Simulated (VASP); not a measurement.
# Al in VASP: relaxation of the atoms with PBE

Aim: the relaxation of the atoms of Al with PBE.

Program: VASP 6.6.1. These are calculated values, not measurements. Logs are shortened: lines on timing, memory, paths and dates and some standing lists are left out, and cuts for length are marked.

## (1) Starting point

The cell holds a slab with vacuum, 9 atoms: a = 2.857 Å, b = 2.857 Å, c = 33.660 Å, α = 90.00°, β = 90.00°, γ = 60.00°.

The cell was built by a generator and needn't be a form met in nature.

## (2) Relaxation of the atoms, PBE

The input, INCAR:

```
SYSTEM = Al
  PREC = Accurate
  ENCUT = 520
  EDIFF = 1E-6
  ISMEAR = 1
  SIGMA = 0.2
  LREAL = .False.
  LASPH = .True.
  NELM = 100
  ALGO = Fast
  ISIF = 2
  LWAVE = .False.
  LCHARG = .False.
  GGA = PE
  IBRION = 2
  NSW = 40
  EDIFFG = -0.005
  KPAR = 8
```

The input, KPOINTS:

```
regular mesh
0
Gamma
  18 18 1
  0 0 0
```

The input, POSCAR:

```
Al
1.0
    2.8567113960      0.0000000000      0.0000000000
    1.4283556980      2.4739846402      0.0000000000
    0.0000000000      0.0000000000     33.6599607002
Al
9
Direct
    0.3333333333      0.3333333333      0.2228166594
    0.6666666667      0.6666666667      0.2921124946
    0.0000000000      0.0000000000      0.3614083297
    0.3333333333      0.3333333333      0.4307041649
    0.6666666667      0.6666666667      0.5000000000
    0.0000000000      0.0000000000      0.5692958351
    0.3333333333      0.3333333333      0.6385916703
    0.6666666667      0.6666666667      0.7078875054
    0.0000000000      0.0000000000      0.7771833406
```

Potentials or basis: VASP PAW PBE potentials, release 64 (Al).

On the command line:

```console
> cat potpaw_PBE.64/Al/POTCAR > POTCAR
> mpirun -np 8 vasp_std > vasp.out
```

OUTCAR:

```text
SYSTEM = Al
   PREC = Accurate
   ENCUT = 520
   EDIFF = 1E-6
   ISMEAR = 1
   LREAL = .False.
   LASPH = .True.
   NELM = 100
   ISIF = 2
   GGA = PE
   IBRION = 2
   NSW = 40
   EDIFFG = -0.005

 ion  position               nearest neighbor table
   1  0.333  0.333  0.223-   2 2.86   2 2.86   2 2.86
   2  0.667  0.667  0.292-   3 2.86   3 2.86   3 2.86   1 2.86   1 2.86   1 2.86
   3  0.000  0.000  0.361-   2 2.86   2 2.86   2 2.86   4 2.86   4 2.86   4 2.86
   4  0.333  0.333  0.431-   5 2.86   5 2.86   5 2.86   3 2.86   3 2.86   3 2.86
   5  0.667  0.667  0.500-   4 2.86   4 2.86   6 2.86   6 2.86   6 2.86   4 2.86
   6  0.000  0.000  0.569-   5 2.86   5 2.86   5 2.86   7 2.86   7 2.86   7 2.86
   7  0.333  0.333  0.639-   8 2.86   8 2.86   8 2.86   6 2.86   6 2.86   6 2.86
   8  0.667  0.667  0.708-   7 2.86   7 2.86   7 2.86   9 2.86   9 2.86   9 2.86
   9  0.000  0.000  0.777-   8 2.86   8 2.86   8 2.86

  LATTYP: Found a hexagonal cell.
 ALAT       =     2.8567113960
 C/A-ratio  =    11.7827655771

  Lattice vectors:

 A1 = (  -1.4283556980,  -2.4739846402,   0.0000000000)
 A2 = (   2.8567113960,   0.0000000000,   0.0000000000)
 A3 = (   0.0000000000,   0.0000000000,  33.6599607002)

Analysis of symmetry for initial positions (statically):
=====================================================================
 Subroutine PRICEL returns:
 Original cell was already a primitive cell.

 Routine SETGRP: Setting up the symmetry group for a
 hexagonal supercell.

 Subroutine GETGRP returns: Found 12 space group operations
 (whereof  6 operations were pure point group operations)
 out of a pool of 24 trial point group operations.

The static configuration has the point symmetry C_3v.
 The point group associated with its full space group is D_3d.

Analysis of symmetry for dynamics (positions and initial velocities):
=====================================================================
 Subroutine PRICEL returns:
 Original cell was already a primitive cell.

 Routine SETGRP: Setting up the symmetry group for a
 hexagonal supercell.

 Subroutine GETGRP returns: Found 12 space group operations
 (whereof  6 operations were pure point group operations)
 out of a pool of 24 trial point group operations.

The dynamic configuration has the point symmetry C_3v.
 The point group associated with its full space group is D_3d.

 Subroutine INISYM returns: Found 12 space group operations
 (whereof  6 operations are pure point group operations),
 and found     1 'primitive' translations

----------------------------------------------------------------------------------------

                                     Primitive cell

  volume of cell :     237.8904

  direct lattice vectors                    reciprocal lattice vectors
     2.856711396  0.000000000  0.000000000     0.350052862 -0.202103114  0.000000000
     1.428355698  2.473984640  0.000000000     0.000000000  0.404206228  0.000000000
     0.000000000  0.000000000 33.659960700     0.000000000  0.000000000  0.029708888

  length of vectors
     2.856711396  2.856711396 33.659960700     0.404206228  0.404206228  0.029708888

  position of ions in fractional coordinates (direct lattice)
     0.333333333  0.333333333  0.222816659
     0.666666667  0.666666667  0.292112495
     0.000000000  0.000000000  0.361408330
     0.333333333  0.333333333  0.430704165
     0.666666667  0.666666667  0.500000000
     0.000000000  0.000000000  0.569295835
     0.333333333  0.333333333  0.638591670
     0.666666667  0.666666667  0.707887505
     0.000000000  0.000000000  0.777183341

  ion indices of the primitive-cell ions
   primitive index   ion index
                 1           1
                 2           2
                 3           3
                 4           4
                 5           5
                 6           6
                 7           7
                 8           8
                 9           9

----------------------------------------------------------------------------------------

 KPOINTS: regular mesh

Automatic generation of k-mesh.
 Grid dimensions read from file:
 generate k-points for:   18   18    1

 Generating k-lattice:

  Cartesian coordinates                     Fractional coordinates (reciprocal lattice)
     0.019447381 -0.011227951  0.000000000     0.055555556 -0.000000000  0.000000000
     0.000000000  0.022455902  0.000000000     0.000000000  0.055555556  0.000000000
     0.000000000  0.000000000  0.029708888     0.000000000  0.000000000  1.000000000

  Length of vectors
     0.022455902  0.022455902  0.029708888

  Shift w.r.t. Gamma in fractional coordinates (k-lattice)
     0.000000000  0.000000000  0.000000000

 Subroutine IBZKPT returns following result:
 ===========================================

 Found     37 irreducible k-points:

 Following reciprocal coordinates:
            Coordinates               Weight
  0.000000  0.000000  0.000000      1.000000
  0.055556  0.000000  0.000000      6.000000
  0.111111  0.000000  0.000000      6.000000
  0.166667  0.000000  0.000000      6.000000
  0.222222 -0.000000  0.000000      6.000000
  0.277778  0.000000  0.000000      6.000000
[... 16 lines left out ...]
  0.444444  0.111111  0.000000     12.000000
  0.500000  0.111111  0.000000     12.000000
 [... further k-points ...]
   k-points           NKPTS =     37   k-points in BZ     NKDIM =     37   number of bands    NBANDS=     18
   number of dos      NEDOS =    301   number of ions     NIONS =      9
   total plane-waves  NPLWV = 144000
   dimension x,y,z NGX =    24 NGY =   24 NGZ =  250
   dimension x,y,z NGXF=    48 NGYF=   48 NGZF=  500
   ions per type =               9
   NGX,Y,Z   is equivalent  to a cutoff of  13.97, 13.97, 12.35 a.u.
   NGXF,Y,Z  is equivalent  to a cutoff of  27.93, 27.93, 24.69 a.u.
 SYSTEM =  Al
   PREC   = accura    normal or accurate (medium, high low for compatibility)
   ISTART =      0    job   : 0-new  1-cont  2-samecut
   ICHARG =      2    charge: 1-file 2-atom 10-const
   ISPIN  =      1    spin polarized calculation?
   LNONCOLLINEAR =      F non collinear calculations
   LSORBIT =      F    spin-orbit coupling
   LASPH  =      T    aspherical Exc in radial PAW
   ENCUT  =  520.0 eV  38.22 Ry    6.18 a.u.   5.31  5.31 62.59*2*pi/ulx,y,z
   NELM   =    100;   NELMIN=  2; NELMDL= -5     # of ELM steps
   EDIFF  = 0.1E-05   stopping-criterion for ELM
   LREAL  =      F    real-space projection
   EDIFFG = -.5E-02   stopping-criterion for IOM
   NSW    =     40    number of steps for IOM
   IBRION =      2    ionic relax: 0-MD 1-quasi-New 2-CG
   NFREE  =      1    steps in history (QN), initial steepest desc. (CG)
   ISIF   =      2    stress and relaxation
   ISYM   =      2    0-nonsym 1-usesym 2-fastsym
   POTIM  = 0.5000    time-step for ionic-motion
   TEBEG  =    0.0;   TEEND  =   0.0 temperature during run
   PSTRESS=    0.0 pullay stress
   NELECT =      27.0000    total number of electrons
   NUPDOWN=      -1.0000    fix difference up-down
   EMIN   =  10.00;   EMAX   =-10.00  energy-range for DOS
   EFERMI =   0.00;   METHOD = LEGACY
   ISMEAR =     1;   SIGMA  =   0.20  broadening in eV -4-tet -1-fermi 0-gaus
   EFERMI_NEDOS =   21; number of points for ismear=-14 and -15
   IALGO  =     68    algorithm
   IMIX   =      4    mixing-type and parameters
     AMIX     =   0.40;   BMIX     =  1.00
     AMIX_MAG =   1.60;   BMIX_MAG =  1.00
  volume/ion in A,a.u.               =      26.43       178.37
  Fermi-wavevector in a.u.,A,eV,Ry     =   0.792630  1.497853  8.548025  0.628262
  Thomas-Fermi vector in A             =   1.898406
   LORBIT       =      0    0 simple, 1 ext, 2 COOP (PROOUT), +10 PAW based schemes
   GGA     = PE    functional components
   LHFCALC =     F    Hartree Fock is set to
   AEXX    =    0.0000 exact exchange contribution
   IVDW    =     0    specifies the selected vdW correction
   LEPSILON=     F    determine dielectric tensor
   LRPA    =     F    only Hartree local field effects (RPA)
 conjugate gradient relaxation of ions
 non-spin polarized calculation
 RMM-DIIS sequential band-by-band and
 Methfessel and Paxton  Order N= 1 SIGMA  =   0.20
  energy-cutoff  :      520.00
  volume of cell :      237.89
 maximum number of plane-waves:      6454
 NGX is ok and might be reduce to    24
   NGX = 11   NGY = 11   NGZ =125

--------------------------------------- Ionic step        1  -------------------------------------------

 number of electron      27.0000000 magnetization

 Free energy of the ion-electron system (eV)
  ---------------------------------------------------
  ext. energy  EPLUGINS =         0.00000000
  ---------------------------------------------------
  free energy    TOTEN  =       -33.00193525 eV

  energy without entropy =      -33.00497066  energy(sigma->0) =      -33.00294705

------------------------ aborting loop because EDIFF is reached ----------------------------------------

  FORCE on cell =-STRESS in cart. coord.  units (eV):
  Direction    XX          YY          ZZ          XY          YZ          ZX
  --------------------------------------------------------------------------------------
  -------------------------------------------------------------------------------------
  Total       -1.2062207     -1.2062207      0.1568518      0.0000000      0.0000000      0.0000000
  in kB       -8.1238220     -8.1238220      1.0563870      0.0000000      0.0000000      0.0000000
  external PRESSURE =      -5.0637523 kB  Pullay stress =       0.0000000 kB
[... 200 lines left out ...]
  energy  without entropy=      -33.0063152123  energy(sigma->0) =      -33.00453555

--------------------------------------- Ionic step        6  -------------------------------------------

 number of electron      27.0000000 magnetization

 Free energy of the ion-electron system (eV)
  ---------------------------------------------------
  ext. energy  EPLUGINS =         0.00000000
  ---------------------------------------------------
  free energy    TOTEN  =       -33.00365225 eV

  energy without entropy =      -33.00631838  energy(sigma->0) =      -33.00454096

 E-fermi :   3.4863     XC(G=0):  -6.9207

 val. band max:        3.4751996785   @ k =  -0.4444   0.2222   0.0000
 cond. band min:       3.5010948441   @ k =   0.5000   0.2222   0.0000
 fundamental gap:      0.0258951656
 Fermi energy:         3.4862957465

 k-point     1 :       0.0000    0.0000    0.0000
  band No.  band energies     occupation
      1      -7.5495      2.00000
      2      -7.3180      2.00000
      3      -6.9252      2.00000
      4      -6.3814      2.00000
      5      -5.7149      2.00000
      6      -4.9218      2.00000
[... 10 lines left out ...]
     17       7.6393      0.00000
     18       8.9968      0.00000
[... 466 lines left out ...]
      2      -2.4138      2.00000
      3      -2.0346      2.00000
      4      -1.5108      2.00000
      5      -0.8745      2.00000
      6      -0.1681      2.00000
[... 10 lines left out ...]
     17       4.2178     -0.00000
     18       4.4523     -0.00000

 [... further k-points ...]

------------------------ aborting loop because EDIFF is reached ----------------------------------------

  FORCE on cell =-STRESS in cart. coord.  units (eV):
  Direction    XX          YY          ZZ          XY          YZ          ZX
  --------------------------------------------------------------------------------------
  -------------------------------------------------------------------------------------
  Total       -1.2290801     -1.2290801      0.0130491      0.0000000     -0.0000000      0.0000000
  in kB       -8.2777784     -8.2777784      0.0878848      0.0000000     -0.0000000      0.0000000
  external PRESSURE =      -5.4892240 kB  Pullay stress =       0.0000000 kB
[... 24 lines left out ...]
  FREE ENERGIE OF THE ION-ELECTRON SYSTEM (eV)
  ---------------------------------------------------
  free  energy   TOTEN  =       -33.0036522467 eV

  energy  without entropy=      -33.0063183817  energy(sigma->0) =      -33.00454096

 reached required accuracy - stopping structural energy minimisation
```

Wall time 2.9 min (8 MPI ranks of Intel Xeon Platinum 8259CL at 2.50GHz (Skylake/Cascade Lake), shared host); peak memory 0.46 GiB.

What came out:

```
Free energy                  : -33.0037 eV
Energy gained by relaxing    : 0.2 meV/atom
Ionic steps                  : 6
Largest force after relaxing : 0.004 eV/Å
```

Forces on the atoms (eV/Å):
```
Al   0.000  0.000 -0.002
Al   0.000  0.000 -0.001
Al   0.000  0.000  0.000
Al   0.000  0.000  0.004
Al   0.000  0.000  0.000
Al   0.000  0.000 -0.004
Al   0.000  0.000  0.000
Al   0.000  0.000  0.001
Al   0.000  0.000  0.002
```

Step by step:
| step | energy change (eV) | largest force (eV/Å) | pressure (GPa) |
| --- | --- | --- | --- |
| 1 | 0.0000 | 0.0922 | -0.51 |
| 2 | -0.0011 | 0.0541 | -0.52 |
| 3 | -0.0016 | 0.0153 | -0.54 |
| 4 | -0.0017 | 0.0111 | -0.54 |
| 5 | -0.0017 | 0.0058 | -0.55 |
| 6 | -0.0017 | 0.0043 | -0.55 |

Final structure:
```
Al
1.0
     2.85671    0.00000    0.00000
     1.42836    2.47398    0.00000
     0.00000    0.00000   33.65996
Al
9
Direct
  0.33333 0.33333 0.22253
  0.66667 0.66667 0.29245
  0.00000 0.00000 0.36135
  0.33333 0.33333 0.43073
  0.66667 0.66667 0.50000
  0.00000 0.00000 0.56927
  0.33333 0.33333 0.63865
  0.66667 0.66667 0.70755
  0.00000 0.00000 0.77747
```

Caveat: the bands computed are all filled at some k points, so no gap is given.

A second look at the settings:

The output of the VASP run above holds a warning:

```
Your highest band is occupied at some k-points! Unless you are
performing a calculation for an insulator or semiconductor, without
unoccupied bands, you have included TOO FEW BANDS!! Please increase
the parameter NBANDS in file INCAR to ensure that the highest band
is unoccupied at all k-points. It is always recommended to include
a few unoccupied bands to accelerate the convergence of
molecular-dynamics runs (even for insulators or semiconductors),
since the presence of unoccupied bands improves wavefunction
prediction and helps to suppress 'band-crossings'.
```

With 18 bands the highest one wasn't always empty. A run without an empty band can't tell whether further states should be occupied, and if they should, its results are off.

The run was repeated with this line in the INCAR, all else as before:

```
NBANDS = 26
```

The warning no longer appears.

|  | first run | second run |
| --- | --- | --- |
| energy per atom, σ → 0 (eV) | -3.6672 | -3.6672 |
| pressure (GPa) | -0.55 | -0.55 |

Here the values hardly move, which could only be known by checking.

Both runs used VASP 6.6.1, the later one in a build with local bug fixes. The second took 11 min on one core of an Intel Xeon 6975P-C, on a shared host.
